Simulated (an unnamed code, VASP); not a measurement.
# Cross-check of GeF2 between VASP and the unnamed code, part 2 of 3

Wanted: the spread between two codes on one cell, functional and k mesh. The cell is taken from a series of runs on this material, whose earlier steps may have relaxed, scaled, displaced or heated it; both programs get it as it stands.

VASP 6.6.1 and the unnamed code.

So far: The starting structure; the unnamed code: zone-centre phonons, PBE, pair 1.

**3. VASP: zone-centre phonons, PBE, pair 1**

Level of this step: PBE; plane waves and PAW (Ge_d, F) (VASP).

The same cell, functional and mesh now go to VASP, with its own data sets.

Lines of VASP's logs that name or quote its potential files are left out.

Contents of INCAR:

```
SYSTEM = GeF2
PREC = Accurate
ENCUT = 600
EDIFF = 1E-08
NELM = 120
ISMEAR = 0
SIGMA = 0.01
LREAL = .FALSE.
ALGO = Normal
GGA = PE
NBANDS = 20
LORBIT = 11
LWAVE = .FALSE.
LCHARG = .FALSE.
ISIF = 2
LDIPOL = .TRUE.
IDIPOL = 3
DIPOL = 0.5 0.5 0.362
LVHAR = .TRUE.
IBRION = 8
LASPH = .TRUE.
GGA_COMPAT = .FALSE.
EFERMI = MIDGAP
NELMDL = -8
KPAR = 2
```

Contents of POSCAR:

```
GeF2
1.0
    3.5931813012      0.0000000000      0.0000000000
   -1.7965906506      3.0806684244      0.0000000000
    0.0000000000      0.0000000000     27.6000000000
Ge F
1 2
Direct
    0.0000000000      0.0000000000      0.3623188406
    0.3336725825      0.6673451651      0.3981538000
    0.6663274175      0.3326548349      0.3264838812
```

Contents of KPOINTS:

```
Automatic mesh
0
Gamma
9 9 1
0 0 0
```

PAW data sets: Ge_d and F (PBE family, release 64).

Launch:

```bash
> mpirun -np 2 vasp_std
```

Numbers of over 12 decimals in the logs are rounded to 6 here.

Output:

```text
[banner, memory and clock lines left out]
running    2 mpi-ranks, on    1 nodes
 distrk:  each k-point on    1 cores,    2 groups
 distr:  one band on    1 cores,    1 groups

 POSCAR found type information on POSCAR GeF
 POSCAR found :  2 types and       3 ions
 LDA part: xc-table for (Slater+PW92), standard interpolation
 POSCAR, INCAR and KPOINTS ok, starting setup
 FFT: planning ... GRIDC
 FFT: planning ... GRID_SOFT
 FFT: planning ... GRID
 WAVECAR not read
 entering main loop
       N       E                     dE             d eps       ncg     rms          rms(c)
DAV:   1     0.289060108702E+03    0.28906E+03   -0.12938E+04  1052   0.144E+03
DAV:   2     0.334908207158E+02   -0.25557E+03   -0.24557E+03  1412   0.317E+02
DAV:   3    -0.141695092730E+02   -0.47660E+02   -0.47069E+02  1360   0.157E+02
DAV:   4    -0.154712118442E+02   -0.13017E+01   -0.12991E+01  1328   0.337E+01
DAV:   5    -0.154901958224E+02   -0.18984E-01   -0.18982E-01  1236   0.394E+00
DAV:   6    -0.154907054747E+02   -0.50965E-03   -0.50965E-03  1464   0.596E-01
DAV:   7    -0.154907128733E+02   -0.73985E-05   -0.73985E-05  1268   0.565E-02
DAV:   8    -0.154907132545E+02   -0.38118E-06   -0.38115E-06  1532   0.132E-02    0.768E+00
DAV:   9    -0.137585353060E+02    0.17322E+01   -0.97008E+00  1388   0.324E+01    0.281E+00
DAV:  10    -0.137393866603E+02    0.19149E-01   -0.39917E-01  1076   0.429E+00    0.163E+00
DAV:  11    -0.137255370501E+02    0.13850E-01   -0.10124E-01  1088   0.332E+00    0.309E-01
DAV:  12    -0.137254170454E+02    0.12000E-03   -0.15021E-02  1332   0.126E+00    0.102E-01
DAV:  13    -0.137263173652E+02   -0.90032E-03   -0.13486E-03  1032   0.377E-01    0.320E-02
DAV:  14    -0.137263849020E+02   -0.67537E-04   -0.11050E-04  1268   0.114E-01    0.100E-02
[...]
DAV:  20    -0.137265221384E+02   -0.20493E-05   -0.21628E-08  1132   0.940E-04    0.204E-04
DAV:  21    -0.137265246555E+02   -0.25172E-05   -0.54934E-08   956   0.175E-03    0.116E-04
DAV:  22    -0.137265255441E+02   -0.88854E-06   -0.11330E-08  1112   0.116E-03    0.656E-05
DAV:  23    -0.137265258840E+02   -0.33995E-06   -0.33218E-09   920   0.275E-04    0.350E-05
DAV:  24    -0.137265259642E+02   -0.80191E-07   -0.24292E-10  1060   0.330E-04    0.938E-06
DAV:  25    -0.137265259898E+02   -0.25583E-07    0.93301E-11   864   0.832E-05    0.565E-06
DAV:  26    -0.137265260191E+02   -0.29288E-07   -0.24220E-11   972   0.710E-05    0.520E-06
DAV:  27    -0.137265260274E+02   -0.82850E-08    0.14371E-10   852   0.462E-05
   1 F= -.13726526E+02 E0= -.13726526E+02  d E =0.000000E+00
 Linear response reoptimize wavefunctions to high precision
DAV:   1    -0.137265260263E+02    0.11105E-08    0.16530E-10   812   0.298E-05
DAV:   2    -0.137265260262E+02    0.10914E-10    0.17326E-10   712   0.141E-05
 Linear response DOF=           6
 Linear response progress:
  Degree of freedom:   1/  6
       N       E                     dE             d eps       ncg     rms          rms(c)
RMM:   1    -0.186227329733E+00   -0.18623E+00    0.24146E+00  1208   0.318E+01
RMM:   2    -0.190790357094E+00   -0.45630E-02   -0.97277E-03  1825   0.780E-01    0.816E-02
RMM:   3    -0.190340723993E+00    0.44963E-03   -0.96405E-04  1911   0.250E-01    0.434E-02
RMM:   4    -0.189772708281E+00    0.56802E-03   -0.20424E-04  1996   0.132E-01    0.813E-03
RMM:   5    -0.189746493908E+00    0.26214E-04   -0.36220E-05  2126   0.533E-02    0.330E-03
RMM:   6    -0.189734988949E+00    0.11505E-04   -0.83761E-06  2092   0.262E-02    0.665E-04
RMM:   7    -0.189736440512E+00   -0.14516E-05   -0.33722E-06  2138   0.138E-02    0.372E-04
RMM:   8    -0.189737585079E+00   -0.11446E-05   -0.13940E-06  2137   0.779E-03    0.297E-04
RMM:   9    -0.189746010949E+00   -0.84259E-05   -0.44099E-07  2135   0.468E-03    0.283E-04
RMM:  10    -0.189742344611E+00    0.36663E-05   -0.13101E-06  2145   0.304E-03    0.105E-04
RMM:  11    -0.189742801807E+00   -0.45720E-06   -0.18066E-06  2203   0.197E-03    0.110E-04
RMM:  12    -0.189742811056E+00   -0.92492E-08   -0.12673E-06  2215   0.134E-03    0.141E-04
RMM:  13    -0.189743381192E+00   -0.57014E-06   -0.14416E-06  2236   0.952E-04    0.115E-04
RMM:  14    -0.189743302768E+00    0.78424E-07   -0.11681E-06  2207   0.671E-04    0.135E-04
RMM:  15    -0.189743228413E+00    0.74356E-07   -0.98236E-07  2215   0.483E-04    0.153E-04
RMM:  16    -0.189743313693E+00   -0.85281E-07   -0.81008E-07  2253   0.350E-04    0.154E-04
RMM:  17    -0.189743246156E+00    0.67537E-07   -0.76469E-07  2207   0.259E-04    0.167E-04
RMM:  18    -0.189743436249E+00   -0.19009E-06   -0.55223E-07  2179   0.195E-04    0.155E-04
 first order change of Fermi-energy  -0.10190E-03
 force on displaced ion       1 direction 1 :   2.176   0.000   0.000
 Linear response progress:
  Degree of freedom:   2/  6
       N       E                     dE             d eps       ncg     rms          rms(c)
RMM:   1    -0.186130269650E+00   -0.18613E+00    0.23994E+00  1213   0.317E+01
RMM:   2    -0.190697804242E+00   -0.45675E-02   -0.97115E-03  1835   0.750E-01    0.816E-02
RMM:   3    -0.190234582391E+00    0.46322E-03   -0.93908E-04  1906   0.241E-01    0.436E-02
RMM:   4    -0.189665091914E+00    0.56949E-03   -0.20893E-04  2017   0.132E-01    0.840E-03
RMM:   5    -0.189644409965E+00    0.20682E-04   -0.35968E-05  2184   0.536E-02    0.473E-03
[...]
RMM:   3    -0.204085974833E+00    0.76651E-02   -0.12686E-02  1972   0.735E-01    0.258E-01
RMM:   4    -0.202691094184E+00    0.13949E-02   -0.26556E-03  2058   0.343E-01    0.898E-02
RMM:   5    -0.201991784456E+00    0.69931E-03   -0.15530E-03  2087   0.215E-01    0.410E-02
RMM:   6    -0.202302095346E+00   -0.31031E-03   -0.63212E-04  2143   0.105E-01    0.210E-02
RMM:   7    -0.202594059707E+00   -0.29196E-03   -0.25768E-04  2225   0.713E-02    0.121E-02
RMM:   8    -0.202731302368E+00   -0.13724E-03   -0.50886E-05  2082   0.298E-02    0.418E-03
RMM:   9    -0.202804984823E+00   -0.73682E-04   -0.20776E-05  2140   0.157E-02    0.233E-03
RMM:  10    -0.202862654187E+00   -0.57669E-04   -0.20279E-05  2111   0.131E-02    0.107E-03
RMM:  11    -0.202869709250E+00   -0.70551E-05   -0.24917E-06  2276   0.547E-03    0.754E-04
RMM:  12    -0.202864757104E+00    0.49521E-05    0.20705E-06  2156   0.394E-03    0.344E-04
RMM:  13    -0.202858895795E+00    0.58613E-05    0.14427E-06  2200   0.180E-03    0.264E-04
RMM:  14    -0.202852511005E+00    0.63848E-05    0.14955E-07  2161   0.117E-03    0.116E-04
RMM:  15    -0.202849027329E+00    0.34837E-05   -0.10124E-06  2178   0.555E-04    0.655E-05
RMM:  16    -0.202846630596E+00    0.23967E-05   -0.12638E-06  2141   0.307E-04    0.329E-05
RMM:  17    -0.202845872729E+00    0.75787E-06   -0.66697E-07  2167   0.186E-04    0.849E-06
RMM:  18    -0.202845697864E+00    0.17487E-06   -0.38758E-07  2154   0.967E-05    0.357E-06
RMM:  19    -0.202845603455E+00    0.94409E-07   -0.14755E-07  2106   0.685E-05    0.180E-06
RMM:  20    -0.202845598533E+00    0.49218E-08   -0.51725E-09  2100   0.253E-05    0.108E-06
 first order change of Fermi-energy   0.13949E+00
 force on displaced ion       1 direction 3 :  -0.000  -0.022   1.644
 Linear response progress:
  Degree of freedom:   4/  6
       N       E                     dE             d eps       ncg     rms          rms(c)
RMM:   1    -0.534701575747E+00   -0.53470E+00    0.69044E-01  3525   0.446E+00
RMM:   2    -0.529742820158E+00    0.49588E-02   -0.99424E-03  2888   0.741E-01    0.902E-02
RMM:   3    -0.530896578294E+00   -0.11538E-02   -0.55040E-04  2879   0.181E-01    0.492E-02
RMM:   4    -0.532187391442E+00   -0.12908E-02   -0.18918E-04  2812   0.103E-01    0.102E-02
RMM:   5    -0.532339203482E+00   -0.15181E-03   -0.20022E-05  3180   0.329E-02    0.401E-03
RMM:   6    -0.532247502075E+00    0.91701E-04   -0.25662E-06  3096   0.126E-02    0.839E-04
RMM:   7    -0.532263741559E+00   -0.16239E-04   -0.37245E-07  3105   0.476E-03    0.307E-04
RMM:   8    -0.532267816102E+00   -0.40745E-05   -0.13668E-07  3268   0.231E-03    0.529E-05
RMM:   9    -0.532267734369E+00    0.81732E-07   -0.72122E-08  3265   0.795E-04    0.320E-05
RMM:  10    -0.532267488517E+00    0.24585E-06   -0.13834E-08  3381   0.342E-04    0.122E-05
RMM:  11    -0.532267554385E+00   -0.65868E-07   -0.13271E-08  3289   0.164E-04    0.621E-06
RMM:  12    -0.532267550170E+00    0.42155E-08   -0.79561E-09  3370   0.872E-05    0.384E-06
 first order change of Fermi-energy   0.43434E-03
 force on displaced ion       2 direction 1 :  -0.974   0.019   0.010
 Linear response progress:
  Degree of freedom:   5/  6
       N       E                     dE             d eps       ncg     rms          rms(c)
RMM:   1    -0.534693018965E+00   -0.53469E+00    0.68996E-01  2148   0.447E+00
RMM:   2    -0.529596702850E+00    0.50963E-02   -0.10124E-02  1768   0.747E-01    0.903E-02
RMM:   3    -0.530751439751E+00   -0.11547E-02   -0.53790E-04  1758   0.175E-01    0.493E-02
RMM:   4    -0.532042160799E+00   -0.12907E-02   -0.18337E-04  1737   0.998E-02    0.103E-02
RMM:   5    -0.532193857921E+00   -0.15170E-03   -0.19212E-05  2004   0.314E-02    0.423E-03
RMM:   6    -0.532132029385E+00    0.61829E-04   -0.18672E-06  1948   0.109E-02    0.102E-03
RMM:   7    -0.532114822551E+00    0.17207E-04   -0.32258E-07  1993   0.454E-03    0.507E-04
RMM:   8    -0.532126534667E+00   -0.11712E-04   -0.93428E-08  1915   0.225E-03    0.104E-04
RMM:   9    -0.532127145235E+00   -0.61057E-06   -0.12744E-08  2042   0.860E-04    0.428E-05
RMM:  10    -0.532126474648E+00    0.67059E-06   -0.35932E-09  2000   0.356E-04    0.141E-05
RMM:  11    -0.532126553370E+00   -0.78722E-07   -0.51233E-09  2003   0.174E-04    0.714E-06
RMM:  12    -0.532126561497E+00   -0.81270E-08   -0.43501E-09  1940   0.990E-05    0.307E-06
 first order change of Fermi-energy  -0.32935E-01
 force on displaced ion       2 direction 2 :  -0.000  -1.087  -0.051
 Linear response progress:
  Degree of freedom:   6/  6
       N       E                     dE             d eps       ncg     rms          rms(c)
RMM:   1    -0.572601348604E+00   -0.57260E+00    0.47494E-01  2189   0.441E+00
RMM:   2    -0.551447084144E+00    0.21154E-01   -0.14447E-02  1905   0.958E-01    0.139E-01
RMM:   3    -0.551940995620E+00   -0.49391E-03   -0.17419E-03  1899   0.331E-01    0.710E-02
[... 12 lines left out ...]
RMM:  16    -0.552985006555E+00    0.80507E-06   -0.18999E-07  1950   0.175E-04    0.105E-05
RMM:  17    -0.552984403128E+00    0.60343E-06   -0.16706E-08  1960   0.129E-04    0.604E-06
RMM:  18    -0.552984179283E+00    0.22385E-06   -0.14774E-08  2102   0.809E-05    0.294E-06
RMM:  19    -0.552984185516E+00   -0.62332E-08    0.14727E-09  2084   0.462E-05    0.185E-06
 first order change of Fermi-energy  -0.20110E+01
 force on displaced ion       2 direction 3 :  -0.000  -0.067  -6.622
 Linear response finished
```

OUTCAR, selected parts (step 3):

```text
ion  position               nearest neighbor table
   1  0.000  0.000  0.362-   3 2.28   2 2.28   3 2.29   2 2.29   3 2.29   2 2.29
   2  0.334  0.667  0.398-   1 2.28   1 2.29   1 2.29
   3  0.666  0.333  0.326-   1 2.28   1 2.29   1 2.29

  LATTYP: Found a base centered orthorhombic cell.
 ALAT       =     3.5931813012
 B/A-ratio  =     1.7147302995
 C/A-ratio  =     7.6812155264

 Subroutine GETGRP returns: Found  4 space group operations
 (whereof  2 operations were pure point group operations)

The static configuration has the point symmetry C_1h.
 The point group associated with its full space group is C_2h.

 Found     25 irreducible k-points:

   k-points           NKPTS =     25   k-points in BZ     NKDIM =     25   number of bands    NBANDS=     20

   dimension x,y,z NGX =    30 NGY =   28 NGZ =  224
   dimension x,y,z NGXF=    60 NGYF=   56 NGZF=  448

   ENCUT  =  600.0 eV  44.10 Ry    6.64 a.u.   7.18  7.12 55.12*2*pi/ulx,y,z

   NELECT =      28.0000    total number of electrons

 k-points in reciprocal lattice and weights: Automatic mesh
   0.00000000  0.00000000  0.00000000       0.012
   0.11111111  0.00000000  0.00000000       0.049
   0.22222222  0.00000000  0.00000000       0.049
   0.33333333 -0.00000000  0.00000000       0.049
   0.44444444  0.00000000  0.00000000       0.049
   0.00000000  0.11111111  0.00000000       0.025
   0.11111111  0.11111111  0.00000000       0.049
   0.22222222  0.11111111  0.00000000       0.049
   0.33333333  0.11111111  0.00000000       0.049
[...]
0.00000000  0.44444444  0.00000000       0.025
   0.11111111  0.44444444  0.00000000       0.025

 dipolmoment           0.000000      0.000000      0.000000 electrons x Angstroem

 average (electrostatic) potential at core
       1 -84.2122       2 -84.0053       3 -84.0053

  Total        0.0576650      0.2120272     -0.0879756      0.0000000      0.0020926      0.0000000
  in kB        0.3024057      1.1119084     -0.4613597      0.0000000      0.0109741      0.0000000
  external PRESSURE =       0.3176514 kB  Pullay stress =       0.0000000 kB

  energy-cutoff  :      600.00
  volume of cell :      305.52
      direct lattice vectors                 reciprocal lattice vectors
     3.593181301  0.000000000  0.000000000     0.278304910  0.162302439  0.000000000
    -1.796590651  3.080668424  0.000000000     0.000000000  0.324604879  0.000000000
     0.000000000  0.000000000 27.600000000     0.000000000  0.000000000  0.036231884

 POSITION                                       TOTAL-FORCE (eV/Angst)
 -----------------------------------------------------------------------------------
      0.00000      0.00000     10.00000         0.000000      0.000000      0.000000
     -0.00000      2.05587     10.98904         0.000000      0.000885      0.008023
      1.79659      1.02480      9.01096        -0.000000     -0.000885     -0.008023
 -----------------------------------------------------------------------------------
    total drift:                               -0.000004      0.000004      0.000127

 Eigenvectors and eigenvalues of the dynamical matrix
 ----------------------------------------------------

   1 f  =   10.939468 THz    68.734702 2PiTHz  364.901362 cm-1    45.241983 meV
             X         Y         Z           dx          dy          dz
      0.000000  0.000000 10.000000    -0.000000   -0.005183   -0.274645
     -0.000000  2.055869 10.989045     0.000000    0.005195    0.679886
      1.796591  1.024799  9.010955    -0.000000    0.005195    0.679886

   2 f  =    7.806164 THz    49.047573 2PiTHz  260.385592 cm-1    32.283684 meV
             X         Y         Z           dx          dy          dz
      0.000000  0.000000 10.000000    -0.000000   -0.000000    0.000000
     -0.000000  2.055869 10.989045     0.000000    0.019818    0.706829
      1.796591  1.024799  9.010955    -0.000000   -0.019818   -0.706829

   3 f  =    6.483228 THz    40.735323 2PiTHz  216.257207 cm-1    26.812464 meV
             X         Y         Z           dx          dy          dz
      0.000000  0.000000 10.000000    -0.000000    0.000000    0.000000
     -0.000000  2.055869 10.989045    -0.000000    0.706829   -0.019818
      1.796591  1.024799  9.010955     0.000000   -0.706829    0.019818

   4 f  =    6.309168 THz    39.641672 2PiTHz  210.451193 cm-1    26.092611 meV
             X         Y         Z           dx          dy          dz
      0.000000  0.000000 10.000000     0.000000    0.000000   -0.000000
     -0.000000  2.055869 10.989045    -0.707107   -0.000000   -0.000000
      1.796591  1.024799  9.010955     0.707107    0.000000   -0.000000

   5 f  =    0.057793 THz     0.363122 2PiTHz    1.927758 cm-1     0.239011 meV
             X         Y         Z           dx          dy          dz
      0.000000  0.000000 10.000000     0.817378    0.000000   -0.000000
     -0.000000  2.055869 10.989045     0.407365    0.000000   -0.000000
      1.796591  1.024799  9.010955     0.407365    0.000000   -0.000000

   6 f  =    0.012362 THz     0.077672 2PiTHz    0.412346 cm-1     0.051124 meV
             X         Y         Z           dx          dy          dz
      0.000000  0.000000 10.000000     0.000000   -0.811795    0.000265
     -0.000000  2.055869 10.989045     0.000000   -0.412910    0.000114
      1.796591  1.024799  9.010955     0.000000   -0.412910    0.000114

   7 f/i=    3.968478 THz    24.934683 2PiTHz  132.374177 cm-1    16.412299 meV
             X         Y         Z           dx          dy          dz
      0.000000  0.000000 10.000000    -0.000000   -0.004591   -0.961498
     -0.000000  2.055869 10.989045     0.000000    0.004151   -0.194251
      1.796591  1.024799  9.010955     0.000000    0.004151   -0.194251

   8 f/i=    4.623937 THz    29.053052 2PiTHz  154.237933 cm-1    19.123058 meV
             X         Y         Z           dx          dy          dz
      0.000000  0.000000 10.000000    -0.000000    0.583902   -0.009630
     -0.000000  2.055869 10.989045     0.000000   -0.573987    0.004666
      1.796591  1.024799  9.010955     0.000000   -0.573987    0.004666

   9 f/i=    4.698568 THz    29.521975 2PiTHz  156.727365 cm-1    19.431708 meV
             X         Y         Z           dx          dy          dz
      0.000000  0.000000 10.000000    -0.576101   -0.000000    0.000000
     -0.000000  2.055869 10.989045     0.577974    0.000000    0.000000
      1.796591  1.024799  9.010955     0.577974    0.000000    0.000000

 ELASTIC MODULI CONTR FROM IONIC RELAXATION (kBar)
 Direction    XX          YY          ZZ          XY          YZ          ZX
 --------------------------------------------------------------------------------
 XX        -145.5361   -142.0196   -121.1561      0.0000      5.8955     -0.0000
 YY        -142.0196   -147.2545   -121.2944      0.0000     -8.9438     -0.0000
 ZZ        -121.1561   -121.2944   -101.9447      0.0000     -0.2909     -0.0000
 XY           0.0000      0.0000      0.0000     -0.5546      0.0000      4.9428
 YZ           5.8955     -8.9438     -0.2909      0.0000    -25.1625     -0.0000
 ZX          -0.0000     -0.0000     -0.0000      4.9428     -0.0000    -44.0526
 --------------------------------------------------------------------------------

 vacuum level on the upper side and lower side of the slab         1.189         1.189
```

The gap is read on the k-mesh alone, so it is an upper bound where the band edges lie off the mesh. Energies printed during the response cycles are not total energies of the cell.

**4. Comparison**

Known differences besides the potentials themselves: fixed occupations in the unnamed code, narrow Gaussian smearing in VASP; the unnamed code cuts the interaction across the vacuum, VASP repeats the sheet with a dipole correction (LDIPOL); the cutoff is 420 eV in the unnamed code and 600 eV in VASP. Total energies have different zeros and are not compared.

Both answers:

```
                              quantity  unnamed   VASP  difference
frequency 3 of the sorted lists (cm⁻¹)     0.0  -132.4      +132.4
```

That frequency is where the two lists differ most. Here are all the zone-centre modes by rising frequency (cm⁻¹; imaginary ones negative). Three are rigid translations and should lie at zero:

```
program                                                         modes
 unnamed    -162.8, -160.7, 0.0, 0.0, 0.0, 210.7, 214.4, 258.6, 288.9
   VASP  -156.7, -154.2, -132.4, 0.4, 1.9, 210.5, 216.3, 260.4, 364.9
```

Not compared: the zone-centre modes one by one (VASP has an acoustic mode far from zero). Where the cell holds vacuum, a pressure given here is an average over it and none of the material.

**A fault in the set-up: the dipole correction in a response run**

The input of VASP's phonon run in step 3 combines linear response (IBRION = 8) with the dipole correction (LDIPOL). VASP doesn't warn of that, but in this version the combination can spoil the modes that move atoms along the normal. The modes show it: a free slab can be moved in any direction at no cost, so three of them must be zero, yet only two lie within 10 cm⁻¹ of zero.

The rerun leaves the dipole correction out. Changes to INCAR:

```diff
-LDIPOL = .TRUE.
-IDIPOL = 3
-DIPOL = 0.5 0.5 0.362
-LVHAR = .TRUE.
-KPAR = 2
+KPAR = 4
```

KPAR shares the k points among the ranks. Before and after:

| run | LDIPOL |
| --- | --- |
| first run | on |
| rerun | off |
| finite displacements | on |

The modes in cm⁻¹, with imaginary ones negative and each column sorted, so that a row need not be the same vibration throughout:

| no. | first run | rerun | finite displacements | unnamed code, unchanged |
| --- | --- | --- | --- | --- |
| 1 | -156.7 | -157.0 | -156.6 | -162.8 |
| 2 | -154.2 | -154.2 | -153.9 | -160.7 |
| 3 | -132.4 | -0.4 | -0.2 | 0.0 |
| 4 | 0.4 | 0.4 | 0.4 | 0.0 |
| 5 | 1.9 | 1.6 | 1.1 | 0.0 |
| 6 | 210.5 | 210.4 | 211.5 | 210.7 |
| 7 | 216.3 | 216.3 | 216.3 | 214.4 |
| 8 | 260.4 | 259.5 | 259.5 | 258.6 |
| 9 | 364.9 | 284.9 | 289.5 | 288.9 |

Finite displacements (IBRION = 6) are an independent check, and do work with the dipole correction. Row by row, the rerun and that check differ by at most 4.7 cm⁻¹. Differences are taken before rounding. The first run was on 2 MPI ranks of AMD EPYC 9R45 (Zen 5), shared host. The new runs used another build of VASP 6.6.1, on 4 MPI ranks of AMD EPYC (Zen 5) in a virtual machine, shared host.

Row by row, the first run and the rerun differ most at no. 3 (-132.4 against -0.4 cm⁻¹) and no. 9 (364.9 against 284.9 cm⁻¹). Row by row, the rerun and the unnamed code differ most at no. 1 (-157.0 against -162.8 cm⁻¹) and no. 2 (-154.2 against -160.7 cm⁻¹). The new values replace the first ones. The other numbers above are still those of the first settings.

(Continued in part 3 of 3.)

[Lines on the potential files, build, host, timing and source positions are cut from VASP's logs without a mark.]

[Logs are printed without paths, hosts, clocks, repeated set-up lines and the standing remarks that a program may print on its own settings, such as how far it seeks lower states.]

[Hosts, paths, dates, database ids (printed as entryN), source tags and the programs' standing remarks are cut or masked in the printed files.]

[VASP runs that did not converge can be left out without a line of their own.]
